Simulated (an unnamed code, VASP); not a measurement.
**Si3Ge in VASP and in the unnamed code**

INCAR

```
SYSTEM = Si3Ge
ALGO     = Normal         ! electronic algorithm
EDIFF    = 1E-6           ! SCF threshold, eV
EDIFFG   = -0.01          ! ionic threshold
ENCUT    = 600            ! plane-wave cutoff, eV
GGA      = PE             ! functional
IBRION   = 2              ! ionic algorithm
ISIF     = 3              ! what is computed and relaxed
ISMEAR   = 0              ! smearing method
LASPH    = .True.         ! aspherical terms in the spheres
LCHARG   = .False.        ! write CHGCAR
LREAL    = .False.        ! projectors in reciprocal space
LWAVE    = .False.        ! write WAVECAR
NELM     = 100            ! most SCF steps
NSW      = 100            ! ionic steps
PREC     = Accurate       ! precision mode
SIGMA    = 0.1            ! smearing width, eV
```

The input KPOINTS:

```
k-points
0
Gamma
  21 21 6
  0 0 0
```

File POSCAR:

```
Si3Ge
1.0
    2.6929235189      0.0000000000      0.0000000000
   -1.3464617595      2.3321401778      0.0000000000
    0.0000000000      0.0000000000     10.2716205743
Si Ge
3 1
Direct
    0.0000000000      0.0000000000      0.5000000000
    0.0000000000      0.0000000000      0.7421815813
    0.0000000000      0.0000000000      0.2578184187
    0.0000000000      0.0000000000      0.0000000000
```

Input for the unnamed code:

```yaml
crystal:
  lattice:
    - [2.6929235189, 0.0, 0.0]
    - [-1.3464617595, 2.3321401778, 0.0]
    - [0.0, 0.0, 10.2716205743]
  atoms:
    - { symbol: Si, position: [0.0, 0.0, 0.5] }
    - { symbol: Si, position: [0.0, 0.0, 0.7421815813] }
    - { symbol: Si, position: [0.0, 0.0, 0.2578184187] }
    - { symbol: Ge, position: [0.0, 0.0, 0.0] }
basis:
  ecutwfc: 420
kpoints:
  mp_grid: { grid: [21, 21, 6] }
hamiltonian:
  xc: pbe
scf:
  occupations: { method: gaussian, width: 0.1 }
output:
  forces: true
  stress: true
  eigenvalues: true
relax:
  adjacent_minimum: "off"
  f_tol: 0.01
  max_steps: 80
  cell: { stress_tol: 0.05 }
```

Alike in both runs: task relaxation of cell and atoms; functional PBE; k mesh 21 × 21 × 6; occupations gaussian, width 0.1 eV; no spin polarisation.

```csv
,VASP,unnamed code
version,VASP 6.6.1,unnamed code
potentials or method,"VASP PAW PBE potentials, release 64 (Si, Ge_d)","scalar-relativistic, plane waves, PAW"
plane-wave cutoff (eV),600,420
valence electrons in the cell,26,26
```

```csv
,VASP,unnamed code,unnamed code less VASP
"gap on the k mesh at the Fermi level, each at its own relaxed structure (eV)",none,none,-
relaxed volume (Å³/atom),16.12,16.14,+0.012
relaxed cell length with the largest relative difference (Å),2.714,2.715,+0.0007
energy change over the relaxation (meV/atom),-5,-5,0.0
```

A gap of «none» marks a metal or a gap that the smearing closes.

Caveats: the bands computed are all filled at some k points, so no gap is given.

Cost of the runs:

|  | VASP | unnamed code |
| --- | --- | --- |
| wall time | not given | 74 s |
| run on | 1 core | 1 thread |
| processor | AMD EPYC 9R45 (Zen 5) | Arm Neoverse V1 |
| launch command | `mpirun -np 1 vasp_std > vasp.out` | `dft run input.yaml --threads 1 --pin off --max-ram 2048MiB --backend cpu --events-out ev --progress --plain --runs-dir out` |

Each time is that of a single run on a host shared with other jobs, which can slow it. The unnamed code's time covers its whole relaxation, of 5 steps. The unnamed code was a development build. These times show the scale of the cost.

A closer look at the VASP input:

The output of the VASP run above holds a warning:

```
Your highest band is occupied at some k-points! Unless you are
performing a calculation for an insulator or semiconductor, without
unoccupied bands, you have included TOO FEW BANDS!! Please increase
the parameter NBANDS in file INCAR to ensure that the highest band
is unoccupied at all k-points. It is always recommended to include
a few unoccupied bands to accelerate the convergence of
molecular-dynamics runs (even for insulators or semiconductors),
since the presence of unoccupied bands improves wavefunction
prediction and helps to suppress 'band-crossings'.
```

With 17 bands the highest one wasn't always empty. A run without an empty band can't tell whether further states should be occupied, and if they should, its results are off.

The run was repeated with this line in the INCAR, and nothing else changed:

```
NBANDS = 24
```

The warning no longer appears.

|  | first run | second run |
| --- | --- | --- |
| relaxed volume per atom (Å³) | 16.12 | 16.10 |
| relaxed length of the first cell vector (Å) | 2.714 | 2.713 |

Here the values hardly move, which could only be known by checking.

Both runs used VASP 6.6.1, the later one in a build with local bug fixes.
